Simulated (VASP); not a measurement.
# WTe2 monolayer: G0W0 gap of a sheet against vacuum

How does the G0W0 gap of a single sheet of WTe2 monolayer depend on the vacuum between its repeats?

Program: VASP 6.6.1. Level of theory: PBE, no spin polarisation; plane waves and PAW (W, Te), in the first sound run; inputs show where later runs differ. Results are calculated unless marked as measured.

Most raw output is cut from this account.

## Step 1: Starting point

The cell holds 3 atoms: 1 W and 2 Te. Its edges and angles: a = 3.550 Å, b = 3.550 Å, c = 12.000 Å, α = 90.0°, β = 90.0°, γ = 120.0°. Vacuum lies along c.

## Step 2: Relaxation

The atoms are relaxed first inside the given cell, which is kept (ISIF = 2), since band edges depend on the positions.

File INCAR:

```
SYSTEM = Te2W
PREC = Accurate
ENCUT = 400
EDIFF = 1E-06
NELM = 100
ISMEAR = 0
SIGMA = 0.05
LREAL = .FALSE.
ALGO = Normal
GGA = PE
NBANDS = 15
LASPH = .TRUE.
LWAVE = .FALSE.
LCHARG = .FALSE.
KPAR = 4
IBRION = 2
NSW = 60
ISIF = 2
EDIFFG = -0.01
```

File POSCAR:

```
Te2W
1.0
    3.5500000000      0.0000000000      0.0000000000
   -1.7750000000      3.0743901834      0.0000000000
    0.0000000000      0.0000000000     12.0000000000
W Te
1 2
Direct
    0.3333333333      0.6666666667      0.5000000000
    0.6666666667      0.3333333333      0.6508333334
    0.6666666667      0.3333333333      0.3491666666
```

File KPOINTS:

```
Automatic mesh
0
Gamma
7 7 1
0 0 0
```

PAW data sets: W and Te (PBE family, release 64).

On the command line:

```console
$ mpirun -np 8 vasp_std
```

It took 7.2 s on 8 MPI ranks of Intel Xeon Platinum 8559C (Emerald Rapids), shared host; peak memory 1.5 GiB.

The data set W keeps the semicore shell frozen, which is cheaper and a little less accurate. The run keeps the 12 symmetry operations of its start, so it cannot find a distortion of lower symmetry.

Hardly anything moved in the relaxation; the energy changed by under 0.2 meV an atom.

Numbers from this step:

* free energy (TOTEN): -19.48 eV
* Fermi energy: 2.166 eV

At PBE, with these data sets, the largest force is down to 0.0081 eV/Å.

## Step 3: Ground state

This step: PBE, no spin polarisation; plane waves and PAW (W_sv_GW, Te_GW) (VASP 6.6.1).

The orbitals come from a self-consistent PBE run with a tight EDIFF and a narrow smearing. KPOINTS_OPT adds the bands along a path, which shows whether the mesh holds the band edges.

File INCAR:

```
SYSTEM = Te2W
PREC = Accurate
ENCUT = 340
EDIFF = 1E-08
NELM = 100
ISMEAR = 0
SIGMA = 0.01
LREAL = .FALSE.
ALGO = Normal
GGA = PE
NBANDS = 19
LASPH = .TRUE.
LORBIT = 11
LWAVE = .TRUE.
LCHARG = .FALSE.
KPAR = 8
```

File POSCAR:

```
Te2W
1.0
    3.5500000000      0.0000000000      0.0000000000
   -1.7750000000      3.0743901834      0.0000000000
    0.0000000000      0.0000000000     12.0000000000
W Te
1 2
Direct
    0.3333333333      0.6666666667      0.5000000000
    0.6666666667      0.3333333333      0.6509544716
    0.6666666667      0.3333333333      0.3490455284
```

File KPOINTS:

```
Automatic mesh
0
Gamma
9 9 1
0 0 0
```

File KPOINTS_OPT:

```
Line mode
12
Line-mode
Reciprocal
  0.00000000   0.00000000   0.00000000 GAMMA
  0.50000000   0.00000000   0.00000000 M

  0.50000000   0.00000000   0.00000000 M
  0.33333333   0.33333333   0.00000000 K

  0.33333333   0.33333333   0.00000000 K
  0.00000000   0.00000000   0.00000000 GAMMA

  0.00000000   0.00000000   0.00000000 GAMMA
  0.00000000   0.00000000   0.50000000 A

  0.00000000   0.00000000   0.50000000 A
  0.50000000   0.00000000   0.50000000 L

  0.50000000   0.00000000   0.50000000 L
  0.33333333   0.33333333   0.50000000 H

  0.33333333   0.33333333   0.50000000 H
  0.00000000   0.00000000   0.50000000 A

  0.50000000   0.00000000   0.50000000 L
  0.50000000   0.00000000   0.00000000 M

  0.33333333   0.33333333   0.00000000 K
  0.33333333   0.33333333   0.50000000 H
```

Potentials, in the order of the species: W_sv_GW and Te_GW (PBE family, release 64).

On the command line:

```console
$ mpirun -np 8 vasp_std
```

Elapsed: 23 s, on 8 MPI ranks; peak memory 1.8 GiB.

This step gave:

| Item | Value |
| --- | --- |
| free energy (TOTEN) | -21.51 eV |
| Fermi energy | 2.803 eV |
| least gap on mesh and path | 1.073 eV |
| least direct gap on mesh and path | 1.073 eV |

The highest empty bands on the path are converged less tightly, to about 0.1 eV. The electronic bands at the labelled points (eV, zero at the valence-band top; v1 is the highest filled band, c1 the lowest empty one):

```tsv
point	v4	v3	v2	v1	c1	c2	c3	c4
Γ	-1.82	-0.91	-0.91	-0.53	3.06	3.06	3.34	3.34
0.55 of the way	-1.91	-1.48	-1.09	-0.99	1.56	2.12	2.51	3.74
M	-2.46	-1.80	-0.98	-0.54	1.73	2.05	2.91	3.43
0.45 of the way	-2.84	-2.29	-1.78	-0.33	1.62	2.23	2.75	3.49
K	-3.19	-3.19	-1.88	0.00	1.07	2.08	2.84	4.23
0.45 of the way	-2.79	-1.91	-1.14	-0.58	1.30	1.94	2.21	3.75
Γ	-1.82	-0.91	-0.91	-0.53	3.06	3.06	3.34	3.34
0.55 of the way	-1.82	-0.91	-0.91	-0.52	3.06	3.06	3.34	3.34
A	-1.82	-0.91	-0.91	-0.52	3.06	3.06	3.34	3.34
0.45 of the way	-1.70	-1.30	-1.28	-0.81	1.66	2.32	2.34	3.63
L	-2.46	-1.80	-0.98	-0.54	1.73	2.05	2.92	3.41
0.45 of the way	-2.84	-2.29	-1.78	-0.33	1.62	2.23	2.75	3.50
H	-3.19	-3.19	-1.88	0.00	1.07	2.08	2.84	4.24
0.45 of the way	-2.79	-1.91	-1.15	-0.58	1.30	1.95	2.19	3.71
A	-1.82	-0.91	-0.91	-0.52	3.06	3.06	3.34	3.34
jump to L	-2.46	-1.80	-0.98	-0.54	1.73	2.05	2.92	3.41
0.55 of the way	-2.46	-1.80	-0.98	-0.54	1.73	2.05	2.91	3.42
M	-2.46	-1.80	-0.98	-0.54	1.73	2.05	2.91	3.43
jump to K	-3.19	-3.19	-1.88	0.00	1.07	2.08	2.84	4.23
0.45 of the way	-3.19	-3.19	-1.88	0.00	1.07	2.08	2.84	4.24
H	-3.19	-3.19	-1.88	0.00	1.07	2.08	2.84	4.24
```

The cell has a gap of 1.07 eV on mesh and path. Spin-orbit coupling is left out, which can shift or reorder these edges. Forces of up to 0.066 eV/Å remain in these settings.

(Continued.)

[Lines on the potential files, build, host, timing and source positions are cut from VASP's logs without a mark.]

[Logs are printed without paths, hosts, clocks, repeated set-up lines and the standing remarks that a program may print on its own settings, such as how far it seeks lower states.]

[Hosts, paths, dates, database ids (printed as entryN), source tags and the programs' standing remarks are cut or masked in the printed files.]

[Pressures printed for these runs are not shown converged in the cutoff: they can be off by several GPa and have the wrong sign.]

[In band tables of VASP the shares of atoms and orbitals are scaled to a sum of 1 inside the atoms' spheres.]
